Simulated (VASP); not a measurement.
The system is SbW2.

```xyz
3
Lattice="0.0000 3.1330 3.1330 3.1330 0.0000 3.1330 3.1330 3.1330 0.0000" Properties=species:S:1:pos:R:3 pbc="T T T"
Sb    3.1330    3.1330    3.1330
W     1.5665    1.5665    1.5665
W     4.6995    4.6995    4.6995
```

The cell was built by a generator and needn't be a form met in nature.

```yaml
Program: VASP 6.6.1
Task: relaxation of cell and atoms
Functional: LDA
Potentials_or_basis: VASP PAW LDA potentials, release 64 (Sb, W_sv)
Cutoff: 600 eV
k_mesh: 7 × 7 × 7
Occupations: fermi-dirac, width 0.05 eV
Spin: no spin polarisation
```

At the start: pressure -8.0 GPa; volume 20.50 Å³/atom.

Q: Where does the relaxation end?

A: Over 5 steps the energy falls by 23.9 meV/atom and the volume is 19.58 Å³/atom (-4.5 %); space group Fm-3m (No. 225, to 0.05 Å).

Step by step:
| step | energy change (eV) | largest force (eV/Å) | pressure (GPa) | volume (Å³) |
| --- | --- | --- | --- | --- |
| 1 | 0.0000 | 0.0000 | -8.04 | 61.51 |
| 2 | 0.3721 | 0.0000 | 26.28 | 52.79 |
| 3 | -0.0717 | 0.0000 | -0.62 | 58.86 |
| 4 | -0.0717 | 0.0000 | 0.25 | 58.70 |
| 5 | -0.0718 | 0.0000 | -0.03 | 58.75 |

Final structure:
```cif
data_structure
_symmetry_space_group_name_H-M 'P 1'
_symmetry_Int_Tables_number 1
_cell_length_a 4.3636
_cell_length_b 4.3636
_cell_length_c 4.3636
_cell_angle_alpha 60.000
_cell_angle_beta 60.000
_cell_angle_gamma 60.000
_cell_volume 58.75
loop_
_atom_site_label
_atom_site_type_symbol
_atom_site_fract_x
_atom_site_fract_y
_atom_site_fract_z
_atom_site_occupancy
Sb1 Sb 0.50000 0.50000 0.50000 1
W1 W 0.25000 0.25000 0.25000 1
W2 W 0.75000 0.75000 0.75000 1
```

The LDA cell relaxation behind this (3 atoms in its input) needed 56 s of wall time on one MPI rank of Intel Xeon 6975P-C (Granite Rapids). Command: `mpirun -np 1 vasp_std > vasp.out`. The host was shared, so the time is rough.

Refining the calculation:

There is a warning in the output of the VASP run above:

```
Your highest band is occupied at some k-points! Unless you are
performing a calculation for an insulator or semiconductor, without
unoccupied bands, you have included TOO FEW BANDS!! Please increase
the parameter NBANDS in file INCAR to ensure that the highest band
is unoccupied at all k-points. It is always recommended to include
a few unoccupied bands to accelerate the convergence of
molecular-dynamics runs (even for insulators or semiconductors),
since the presence of unoccupied bands improves wavefunction
prediction and helps to suppress 'band-crossings'.
```

With 20 bands the highest one wasn't always empty. A run without an empty band can't tell whether further states should be occupied, and if they should, its results are off.

So the calculation was run again with this line in the INCAR, all else as before:

```
NBANDS = 28
```

The warning no longer appears.

|  | first run | second run |
| --- | --- | --- |
| relaxed volume per atom (Å³) | 19.58 | 19.59 |
| relaxed length of the first cell vector (Å) | 4.364 | 4.364 |

Here the values hardly move, which could only be known by checking.

Both runs used VASP 6.6.1, the later one in a build with local bug fixes that don't change this comparison. The second took 91 s on one core of an Intel Xeon Platinum 8375C, on a shared host.
